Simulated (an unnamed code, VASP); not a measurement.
# Cross-check of SnSe2 between VASP and the unnamed code, part 2 of 3

Wanted: the spread between two codes on one cell, functional and k mesh. The cell is taken from a series of runs on this material, whose earlier steps may have relaxed, scaled, displaced or heated it; both programs get it as it stands.

VASP 6.6.1 and the unnamed code.

So far: Set-up; the unnamed code: zone-centre phonons, PBE, pair 1.

## (3) VASP: zone-centre phonons, PBE, pair 1

Level of this step: PBE; plane waves and PAW (Sn_d, Se) (VASP).

The same cell, functional, mesh and smearing now go to VASP, with its own data sets.

Lines of VASP's logs that name or quote its potential files are left out.

Contents of INCAR:

```
SYSTEM = SnSe2
PREC = Accurate
ENCUT = 500
EDIFF = 1E-08
NELM = 120
ISMEAR = 0
SIGMA = 0.1
LREAL = .FALSE.
ALGO = Normal
GGA = PE
NBANDS = 19
LORBIT = 11
LWAVE = .FALSE.
LCHARG = .FALSE.
ISIF = 2
LDIPOL = .TRUE.
IDIPOL = 3
DIPOL = 0.5 0.5 0.328
LVHAR = .TRUE.
IBRION = 8
LASPH = .TRUE.
GGA_COMPAT = .FALSE.
NELMDL = -8
KPAR = 2
```

Contents of POSCAR:

```
SnSe2
1.0
    3.7183109932      0.0000000000      0.0000000000
   -1.8591554966      3.2858691626      0.0000000000
    0.0000000000      0.0000000000     30.4600000000
Sn Se
1 2
Direct
    0.3341824926      0.6683649851      0.3282994091
    0.6662420871      0.3324841741      0.3851125614
    0.6662420871      0.3324841741      0.2714862568
```

Contents of KPOINTS:

```
Automatic mesh
0
Gamma
12 12 1
0 0 0
```

The projector-augmented-wave data sets are Sn_d and Se (PBE family, release 64).

Run with:

```console
mpirun -np 2 vasp_std
```

Numbers of over 12 decimals in the logs are rounded to 6 here.

The program printed:

```text
[banner, memory and clock lines left out]
running    2 mpi-ranks, on    1 nodes
 distrk:  each k-point on    1 cores,    2 groups
 distr:  one band on    1 cores,    1 groups

 POSCAR found type information on POSCAR SnSe
 POSCAR found :  2 types and       3 ions
 LDA part: xc-table for (Slater+PW92), standard interpolation
 POSCAR, INCAR and KPOINTS ok, starting setup
 FFT: planning ... GRIDC
 FFT: planning ... GRID_SOFT
 FFT: planning ... GRID
 WAVECAR not read
 entering main loop
       N       E                     dE             d eps       ncg     rms          rms(c)
DAV:   1     0.176201830516E+03    0.17620E+03   -0.10244E+04  1970   0.993E+02
DAV:   2     0.973715078136E+01   -0.16646E+03   -0.16258E+03  2227   0.216E+02
DAV:   3    -0.108618636783E+02   -0.20599E+02   -0.20471E+02  2060   0.871E+01
DAV:   4    -0.114197722832E+02   -0.55791E+00   -0.55701E+00  2207   0.176E+01
DAV:   5    -0.114318414101E+02   -0.12069E-01   -0.12068E-01  2372   0.272E+00
DAV:   6    -0.114320345526E+02   -0.19314E-03   -0.19314E-03  2227   0.282E-01
DAV:   7    -0.114320430201E+02   -0.84675E-05   -0.84675E-05  2448   0.490E-02
DAV:   8    -0.114320431028E+02   -0.82626E-07   -0.82268E-07  2320   0.503E-03    0.465E+00
DAV:   9    -0.110907977003E+02    0.34125E+00   -0.80765E-01  2386   0.851E+00    0.299E+00
DAV:  10    -0.110673844986E+02    0.23413E-01   -0.23611E-01  1852   0.284E+00    0.599E-01
DAV:  11    -0.110650842255E+02    0.23003E-02   -0.23106E-02  2046   0.138E+00    0.305E-01
DAV:  12    -0.110653675629E+02   -0.28334E-03   -0.22167E-03  1804   0.318E-01    0.750E-02
DAV:  13    -0.110654079346E+02   -0.40372E-04   -0.17673E-04  2208   0.103E-01    0.387E-02
DAV:  14    -0.110654639609E+02   -0.56026E-04   -0.76178E-05  1694   0.481E-02    0.109E-02
[...]
DAV:  21    -0.110655508954E+02   -0.12873E-05   -0.14525E-08  1841   0.843E-04    0.537E-04
DAV:  22    -0.110655522943E+02   -0.13989E-05   -0.14406E-08  1677   0.658E-04    0.306E-04
DAV:  23    -0.110655533993E+02   -0.11050E-05   -0.19927E-08  1699   0.423E-04    0.283E-04
DAV:  24    -0.110655536531E+02   -0.25382E-06   -0.16398E-09  1745   0.200E-04    0.147E-04
DAV:  25    -0.110655539769E+02   -0.32378E-06   -0.14319E-09  1437   0.160E-04    0.654E-05
DAV:  26    -0.110655540850E+02   -0.10814E-06    0.90186E-10  1740   0.100E-04    0.513E-05
DAV:  27    -0.110655541459E+02   -0.60895E-07    0.11747E-09  1499   0.672E-05    0.482E-05
DAV:  28    -0.110655541540E+02   -0.80649E-08    0.17296E-09  1524   0.324E-05
   1 F= -.11065554E+02 E0= -.11063698E+02  d E =-.371208E-02
 Linear response reoptimize wavefunctions to high precision
DAV:   1    -0.110655541579E+02   -0.39372E-08    0.17603E-09  1639   0.236E-05
DAV:   2    -0.110655541579E+02    0.20009E-10    0.17709E-09  1183   0.970E-06
DAV:   3    -0.110655541580E+02   -0.45475E-10    0.17751E-09  1063   0.569E-06
 Linear response DOF=           6
 Linear response progress:
  Degree of freedom:   1/  6
       N       E                     dE             d eps       ncg     rms          rms(c)
RMM:   1    -0.207495054754E+00   -0.20750E+00    0.80826E-01  3307   0.137E+01
RMM:   2    -0.212622818795E+00   -0.51278E-02   -0.14996E-02  4968   0.944E-01    0.693E-02
RMM:   3    -0.212508166797E+00    0.11465E-03   -0.13873E-03  5285   0.249E-01    0.361E-02
RMM:   4    -0.212239680454E+00    0.26849E-03   -0.12394E-04  5531   0.848E-02    0.189E-02
RMM:   5    -0.212088097645E+00    0.15158E-03   -0.23055E-05  5329   0.342E-02    0.425E-03
RMM:   6    -0.212078746178E+00    0.93515E-05   -0.32308E-06  5916   0.137E-02    0.213E-03
RMM:   7    -0.212086711434E+00   -0.79653E-05   -0.38641E-07  5860   0.560E-03    0.320E-04
RMM:   8    -0.212086229657E+00    0.48178E-06    0.29015E-07  6116   0.233E-03    0.155E-04
RMM:   9    -0.212087404285E+00   -0.11746E-05    0.38016E-07  5897   0.105E-03    0.225E-05
RMM:  10    -0.212087458610E+00   -0.54325E-07    0.19039E-07  6213   0.448E-04    0.123E-05
RMM:  11    -0.212087463120E+00   -0.45097E-08    0.15665E-07  6229   0.202E-04    0.778E-06
RMM:  12    -0.212087465457E+00   -0.23374E-08    0.86495E-08  6189   0.100E-04    0.245E-06
 first order change of Fermi-energy   0.36866E-04
 force on displaced ion       1 direction 1 :  -4.557  -0.001   0.000
 Linear response progress:
  Degree of freedom:   2/  6
       N       E                     dE             d eps       ncg     rms          rms(c)
RMM:   1    -0.207787237533E+00   -0.20779E+00    0.79269E-01  1921   0.136E+01
RMM:   2    -0.212973182003E+00   -0.51859E-02   -0.14726E-02  2892   0.934E-01    0.698E-02
RMM:   3    -0.212860597202E+00    0.11258E-03   -0.13543E-03  3100   0.242E-01    0.362E-02
RMM:   4    -0.212590346074E+00    0.27025E-03   -0.11679E-04  3182   0.797E-02    0.191E-02
RMM:   5    -0.212434987797E+00    0.15536E-03   -0.21875E-05  3130   0.330E-02    0.437E-03
RMM:   6    -0.212425882610E+00    0.91052E-05   -0.31360E-06  3525   0.128E-02    0.214E-03
RMM:   7    -0.212434564622E+00   -0.86820E-05   -0.65561E-07  3365   0.518E-03    0.518E-04
RMM:   8    -0.212433398822E+00    0.11658E-05   -0.15004E-07  3491   0.215E-03    0.225E-04
RMM:   9    -0.212434644626E+00   -0.12458E-05   -0.82342E-08  3377   0.963E-04    0.259E-05
RMM:  10    -0.212434877908E+00   -0.23328E-06   -0.83218E-08  3594   0.442E-04    0.137E-05
[...]
RMM:  11    -0.230817919179E+00   -0.18437E-04   -0.36744E-06  3179   0.390E-03    0.526E-04
RMM:  12    -0.230819863168E+00   -0.19440E-05   -0.62158E-07  3440   0.165E-03    0.379E-04
RMM:  13    -0.230822642823E+00   -0.27797E-05   -0.11681E-06  3244   0.158E-03    0.152E-04
RMM:  14    -0.230821782125E+00    0.86070E-06   -0.47408E-07  3461   0.562E-04    0.117E-04
RMM:  15    -0.230820197964E+00    0.15842E-05   -0.23553E-07  3300   0.598E-04    0.788E-05
RMM:  16    -0.230818287753E+00    0.19102E-05   -0.34600E-08  3397   0.234E-04    0.318E-05
RMM:  17    -0.230817799811E+00    0.48794E-06   -0.10699E-07  3399   0.111E-04    0.196E-05
RMM:  18    -0.230817431259E+00    0.36855E-06   -0.19606E-08  3246   0.654E-05    0.528E-06
RMM:  19    -0.230817408874E+00    0.22385E-07    0.76157E-09  3419   0.203E-05    0.307E-06
RMM:  20    -0.230817402500E+00    0.63740E-08   -0.28692E-09  3117   0.207E-05    0.127E-06
 first order change of Fermi-energy   0.39627E+00
 force on displaced ion       1 direction 3 :   0.000   0.007  -7.865
 Linear response progress:
  Degree of freedom:   4/  6
       N       E                     dE             d eps       ncg     rms          rms(c)
RMM:   1    -0.777621765111E-01   -0.77762E-01    0.57283E-02  6416   0.135E+00
RMM:   2    -0.776122469285E-01    0.14993E-03   -0.25303E-03  4755   0.285E-01    0.926E-02
RMM:   3    -0.778689040443E-01   -0.25666E-03   -0.19888E-04  5356   0.844E-02    0.486E-02
RMM:   4    -0.782448819039E-01   -0.37598E-03   -0.70373E-05  5402   0.484E-02    0.752E-03
RMM:   5    -0.782728785928E-01   -0.27997E-04   -0.56910E-06  5721   0.152E-02    0.332E-03
RMM:   6    -0.782697444704E-01    0.31341E-05   -0.47060E-07  5787   0.388E-03    0.140E-03
RMM:   7    -0.782754301747E-01   -0.56857E-05    0.38617E-08  5700   0.137E-03    0.389E-04
RMM:   8    -0.782773749645E-01   -0.19448E-05    0.25650E-07  5917   0.485E-04    0.128E-04
RMM:   9    -0.782776705697E-01   -0.29561E-06    0.58389E-08  5977   0.165E-04    0.524E-05
RMM:  10    -0.782774686625E-01    0.20191E-06    0.63662E-08  5689   0.875E-05    0.118E-05
RMM:  11    -0.782775391679E-01   -0.70505E-07    0.14082E-08  6456   0.285E-05    0.555E-06
RMM:  12    -0.782775754645E-01   -0.36297E-07    0.14877E-08  5629   0.119E-05    0.209E-06
RMM:  13    -0.782775764662E-01   -0.10017E-08    0.83523E-09  5650   0.367E-06    0.732E-07
 first order change of Fermi-energy   0.10225E-04
 force on displaced ion       2 direction 1 :  -0.225  -0.002   0.002
 Linear response progress:
  Degree of freedom:   5/  6
       N       E                     dE             d eps       ncg     rms          rms(c)
RMM:   1    -0.781230226174E-01   -0.78123E-01    0.59051E-02  3708   0.135E+00
RMM:   2    -0.780501549961E-01    0.72868E-04   -0.25482E-03  2774   0.284E-01    0.943E-02
RMM:   3    -0.783094166546E-01   -0.25926E-03   -0.20237E-04  3097   0.837E-02    0.494E-02
RMM:   4    -0.786874822704E-01   -0.37807E-03   -0.73509E-05  3160   0.491E-02    0.814E-03
RMM:   5    -0.787064436765E-01   -0.18961E-04   -0.65000E-06  3358   0.158E-02    0.503E-03
RMM:   6    -0.787120852794E-01   -0.56416E-05   -0.92790E-07  3218   0.607E-03    0.152E-03
RMM:   7    -0.787141045367E-01   -0.20193E-05   -0.83600E-08  3424   0.173E-03    0.671E-04
RMM:   8    -0.787204090585E-01   -0.63045E-05   -0.47686E-08  3225   0.864E-04    0.149E-04
RMM:   9    -0.787208224481E-01   -0.41339E-06    0.18555E-09  3385   0.281E-04    0.396E-05
RMM:  10    -0.787206142677E-01    0.20818E-06    0.11929E-07  3438   0.103E-04    0.981E-06
RMM:  11    -0.787206985117E-01   -0.84244E-07   -0.83819E-08  3669   0.341E-05    0.707E-06
RMM:  12    -0.787207338466E-01   -0.35335E-07    0.59626E-08  3408   0.203E-05    0.234E-06
RMM:  13    -0.787207491929E-01   -0.15346E-07    0.27630E-08  3559   0.816E-06    0.194E-06
RMM:  14    -0.787207494532E-01   -0.26033E-09    0.75496E-09  3111   0.138E-05    0.104E-06
 first order change of Fermi-energy  -0.32765E-01
 force on displaced ion       2 direction 2 :   0.000  -0.104   0.024
 Linear response progress:
  Degree of freedom:   6/  6
       N       E                     dE             d eps       ncg     rms          rms(c)
RMM:   1    -0.134305833489E+00   -0.13431E+00    0.81348E-03  3900   0.174E+00
RMM:   2    -0.111664277731E+00    0.22642E-01   -0.12936E-02  3271   0.569E-01    0.199E-01
RMM:   3    -0.109585888490E+00    0.20784E-02   -0.71688E-03  3122   0.299E-01    0.158E-01
[... 11 lines left out ...]
RMM:  15    -0.108555806963E+00    0.81870E-06    0.51982E-07  3223   0.128E-04    0.159E-05
RMM:  16    -0.108555039580E+00    0.76738E-06   -0.33393E-07  3181   0.870E-05    0.910E-06
RMM:  17    -0.108554659611E+00    0.37997E-06    0.77753E-08  3204   0.518E-05    0.378E-06
RMM:  18    -0.108554549410E+00    0.11020E-06    0.87192E-08  3318   0.247E-05    0.269E-06
RMM:  19    -0.108554563279E+00   -0.13869E-07    0.17933E-08  3239   0.140E-05    0.159E-06
RMM:  20    -0.108554616516E+00   -0.53237E-07   -0.78597E-09  3302   0.766E-06    0.106E-06
RMM:  21    -0.108554688329E+00   -0.71813E-07   -0.71084E-10  3153   0.562E-06    0.656E-07
RMM:  22    -0.108554752568E+00   -0.64239E-07   -0.39596E-09  2874   0.368E-06    0.352E-07
RMM:  23    -0.108554781430E+00   -0.28862E-07    0.84567E-10  2534   0.216E-06    0.150E-07
RMM:  24    -0.108554784445E+00   -0.30146E-08    0.13081E-09  1728   0.115E-06    0.780E-08
 first order change of Fermi-energy   0.39935E+00
 force on displaced ion       2 direction 3 :   0.000   0.009 -10.308
 Linear response finished
```

Hardware: 2 MPI ranks of Intel Xeon Platinum 8559C (Emerald Rapids), shared host.

Parts of OUTCAR (step 3):

```text
ion  position               nearest neighbor table
   1  0.334  0.668  0.328-   3 2.77   3 2.77   2 2.77   2 2.77   3 2.79   2 2.79
   2  0.666  0.332  0.385-   1 2.77   1 2.77   1 2.79
   3  0.666  0.332  0.271-   1 2.77   1 2.77   1 2.79

  LATTYP: Found a base centered orthorhombic cell.
 ALAT       =     3.7183109932
 B/A-ratio  =     1.7673987833
 C/A-ratio  =     8.1918914410

 Subroutine GETGRP returns: Found  4 space group operations
 (whereof  2 operations were pure point group operations)

The static configuration has the point symmetry C_1h.
 The point group associated with its full space group is C_2v.

 Found     43 irreducible k-points:

   k-points           NKPTS =     43   k-points in BZ     NKDIM =     43   number of bands    NBANDS=     19

   dimension x,y,z NGX =    28 NGY =   28 NGZ =  224
   dimension x,y,z NGXF=    56 NGYF=   56 NGZF=  448

   ENCUT  =  500.0 eV  36.75 Ry    6.06 a.u.   6.78  6.88 55.54*2*pi/ulx,y,z

   NELECT =      26.0000    total number of electrons

 k-points in reciprocal lattice and weights: Automatic mesh
   0.00000000  0.00000000  0.00000000       0.007
   0.08333333  0.00000000  0.00000000       0.028
   0.16666667  0.00000000  0.00000000       0.028
   0.25000000  0.00000000  0.00000000       0.028
   0.33333333  0.00000000  0.00000000       0.028
   0.41666667  0.00000000  0.00000000       0.028
   0.50000000  0.00000000  0.00000000       0.014
   0.00000000  0.08333333  0.00000000       0.014
   0.08333333  0.08333333  0.00000000       0.028
[...]
0.16666667  0.41666667  0.00000000       0.014
   0.00000000  0.50000000  0.00000000       0.007

 dipolmoment           0.000000      0.000000      0.000001 electrons x Angstroem

 average (electrostatic) potential at core
       1-110.8483       2 -61.3421       3 -61.3421

  Total        1.1344968      0.3565067      0.0420665      0.0000000      0.0000000      0.0000000
  in kB        4.8841387      1.5348021      0.1811010      0.0000000      0.0000000      0.0000000
  external PRESSURE =       2.2000139 kB  Pullay stress =       0.0000000 kB

  energy-cutoff  :      500.00
  volume of cell :      372.16
      direct lattice vectors                 reciprocal lattice vectors
     3.718310993  0.000000000  0.000000000     0.268939312  0.152166740  0.000000000
    -1.859155497  3.285869163  0.000000000     0.000000000  0.304333481  0.000000000
     0.000000000  0.000000000 30.460000000     0.000000000  0.000000000  0.032829941

 POSITION                                       TOTAL-FORCE (eV/Angst)
 -----------------------------------------------------------------------------------
      0.00000      2.19616     10.00000        -0.000000      0.000143      0.000000
      1.85916      1.09250     11.73053         0.000000     -0.000071      0.015931
      1.85916      1.09250      8.26947         0.000000     -0.000071     -0.015931
 -----------------------------------------------------------------------------------
    total drift:                                0.000000     -0.000983      0.000096

 Eigenvectors and eigenvalues of the dynamical matrix
 ----------------------------------------------------

   1 f  =    6.802309 THz    42.740171 2PiTHz  226.900618 cm-1    28.132079 meV
             X         Y         Z           dx          dy          dz
      0.000000  2.196160 10.000000    -0.000000    0.000000   -0.612336
      1.859155  1.092499 11.730529     0.000000    0.000740    0.559036
      1.859155  1.092499  8.269471     0.000000   -0.000740    0.559036

   2 f  =    5.965769 THz    37.484030 2PiTHz  198.996622 cm-1    24.672426 meV
             X         Y         Z           dx          dy          dz
      0.000000  2.196160 10.000000    -0.000000    0.009809   -0.000000
      1.859155  1.092499 11.730529     0.000000   -0.006212    0.707045
      1.859155  1.092499  8.269471     0.000000   -0.006212   -0.707045

   3 f  =    4.050624 THz    25.450820 2PiTHz  135.114264 cm-1    16.752026 meV
             X         Y         Z           dx          dy          dz
      0.000000  2.196160 10.000000     0.756149   -0.000000   -0.000000
      1.859155  1.092499 11.730529    -0.462730    0.000000    0.000000
      1.859155  1.092499  8.269471    -0.462730    0.000000   -0.000000

   4 f  =    3.977971 THz    24.994327 2PiTHz  132.690820 cm-1    16.451558 meV
             X         Y         Z           dx          dy          dz
      0.000000  2.196160 10.000000     0.000000    0.757045    0.000000
      1.859155  1.092499 11.730529    -0.000000   -0.461903   -0.009310
      1.859155  1.092499  8.269471    -0.000000   -0.461903    0.009310

   5 f/i=    0.003644 THz     0.022897 2PiTHz    0.121558 cm-1     0.015071 meV
             X         Y         Z           dx          dy          dz
      0.000000  2.196160 10.000000     0.654399    0.000000    0.000000
      1.859155  1.092499 11.730529     0.534678    0.000000    0.000000
      1.859155  1.092499  8.269471     0.534678    0.000000   -0.000000

   6 f/i=    0.009514 THz     0.059775 2PiTHz    0.317338 cm-1     0.039345 meV
             X         Y         Z           dx          dy          dz
      0.000000  2.196160 10.000000    -0.000000    0.653289    0.000000
      1.859155  1.092499 11.730529    -0.000000    0.535357    0.000172
      1.859155  1.092499  8.269471    -0.000000    0.535357   -0.000172

   7 f/i=    1.360970 THz     8.551224 2PiTHz   45.397056 cm-1     5.628515 meV
             X         Y         Z           dx          dy          dz
      0.000000  2.196160 10.000000    -0.000000   -0.000000    0.790556
      1.859155  1.092499 11.730529    -0.000000    0.007830    0.432954
      1.859155  1.092499  8.269471    -0.000000   -0.007830    0.432954

   8 f/i=    2.373054 THz    14.910339 2PiTHz   79.156567 cm-1     9.814159 meV
             X         Y         Z           dx          dy          dz
      0.000000  2.196160 10.000000     0.000000   -0.000000   -0.000000
      1.859155  1.092499 11.730529    -0.707107   -0.000000   -0.000000
      1.859155  1.092499  8.269471     0.707107    0.000000   -0.000000

   9 f/i=    2.472245 THz    15.533571 2PiTHz   82.465203 cm-1    10.224378 meV
             X         Y         Z           dx          dy          dz
      0.000000  2.196160 10.000000    -0.000000   -0.000000    0.008113
      1.859155  1.092499 11.730529     0.000000   -0.707063    0.005380
      1.859155  1.092499  8.269471    -0.000000    0.707063    0.005380

 ELASTIC MODULI CONTR FROM IONIC RELAXATION (kBar)
 Direction    XX          YY          ZZ          XY          YZ          ZX
 --------------------------------------------------------------------------------
 XX         -43.3764    -33.2794   -129.6294     -0.0000      0.0000      0.0000
 YY         -33.2794    -33.3286   -116.3621      0.0000      0.0000     -0.0000
 ZZ        -129.6294   -116.3621   -424.0629     -0.0000      0.0000     -0.0000
 XY          -0.0000      0.0000     -0.0000     -1.4796     -0.0000      0.0000
 YZ           0.0000      0.0000      0.0000     -0.0000     -0.0001     -0.0000
 ZX           0.0000     -0.0000     -0.0000      0.0000     -0.0000      0.0000
 --------------------------------------------------------------------------------

 vacuum level on the upper side and lower side of the slab         2.120         2.120
```

Energies printed during the response cycles are not total energies of the cell.

## (4) Differences

Known differences besides the potentials themselves: the unnamed code cuts the interaction across the vacuum, VASP repeats the sheet with a dipole correction (LDIPOL); the data sets hold 46 valence electrons in the unnamed code (on its PAW soft_1 files) and 26 in VASP; the cutoff is 420 eV in the unnamed code and 500 eV in VASP. Total energies have different zeros and are not compared.

Both answers:

| quantity | unnamed code | VASP | difference |
| --- | --- | --- | --- |
| frequency 3 of the sorted lists (cm⁻¹) | 0.0 | -45.4 | +45.4 |

That frequency is where the two lists differ most. Here are all the zone-centre modes by rising frequency (cm⁻¹; imaginary ones negative). Three are rigid translations and should lie at zero:

| program | modes |
| --- | --- |
| unnamed code | -82.2, -79.0, 0.0, 0.0, 0.0, 132.1, 134.7, 198.5, 231.6 |
| VASP | -82.5, -79.2, -45.4, -0.3, -0.1, 132.7, 135.1, 199.0, 226.9 |

Not compared: the zone-centre modes one by one (VASP has an acoustic mode far from zero). Where the cell holds vacuum, a pressure given here is an average over it and none of the material.

## Rerun: the dipole correction in a response run

The input of VASP's phonon run in step 3 combines linear response (IBRION = 8) with the dipole correction (LDIPOL). VASP doesn't warn of that, but in this version the combination can spoil the modes that move atoms along the normal. The modes show it: a free slab can be moved in any direction at no cost, so three of them must be zero, yet only two lie within 10 cm⁻¹ of zero.

The rerun leaves the dipole correction out. Changes to INCAR:

```diff
-LDIPOL = .TRUE.
-IDIPOL = 3
-DIPOL = 0.5 0.5 0.328
-LVHAR = .TRUE.
-KPAR = 2
+KPAR = 8
```

KPAR shares the k points among the ranks. Before and after:

| run | LDIPOL |
| --- | --- |
| first run | on |
| rerun | off |
| finite displacements | on |

The modes in cm⁻¹, with imaginary ones negative and each column sorted, so that a row need not be the same vibration throughout:

| no. | first run | rerun | finite displacements | unnamed code, unchanged |
| --- | --- | --- | --- | --- |
| 1 | -82.5 | -82.5 | -82.5 | -82.2 |
| 2 | -79.2 | -79.2 | -79.3 | -79.0 |
| 3 | -45.4 | -0.3 | -0.1 | 0.0 |
| 4 | -0.3 | -0.1 | -0.1 | 0.0 |
| 5 | -0.1 | 0.0 | 0.0 | 0.0 |
| 6 | 132.7 | 132.7 | 132.5 | 132.1 |
| 7 | 135.1 | 135.1 | 135.1 | 134.7 |
| 8 | 199.0 | 198.8 | 198.9 | 198.5 |
| 9 | 226.9 | 232.0 | 232.3 | 231.6 |

Finite displacements (IBRION = 6) are an independent check, and do work with the dipole correction. Row by row, the rerun and that check differ by at most 0.3 cm⁻¹. The first run was on 2 MPI ranks of Intel Xeon Platinum 8559C (Emerald Rapids), shared host. The new runs used another build of VASP 6.6.1, on 8 MPI ranks of AMD EPYC (Zen 5) in a virtual machine, shared host.

Row by row, the first run and the rerun differ most at no. 3 (-45.4 against -0.3 cm⁻¹) and no. 9 (226.9 against 232.0 cm⁻¹). Row by row, the rerun and the unnamed code differ by at most 0.6 cm⁻¹. These values supersede the first ones. Other numbers and conclusions above still rest on the first settings, and may be off too.

(Continued in part 3 of 3.)

[Lines on the potential files, build, host, timing and source positions are cut from VASP's logs without a mark.]

[Logs are printed without paths, hosts, clocks, repeated set-up lines and the standing remarks that a program may print on its own settings, such as how far it seeks lower states.]

[Hosts, paths, dates, database ids (printed as entryN), source tags and the programs' standing remarks are cut or masked in the printed files.]

[VASP runs that did not converge can be left out without a line of their own.]
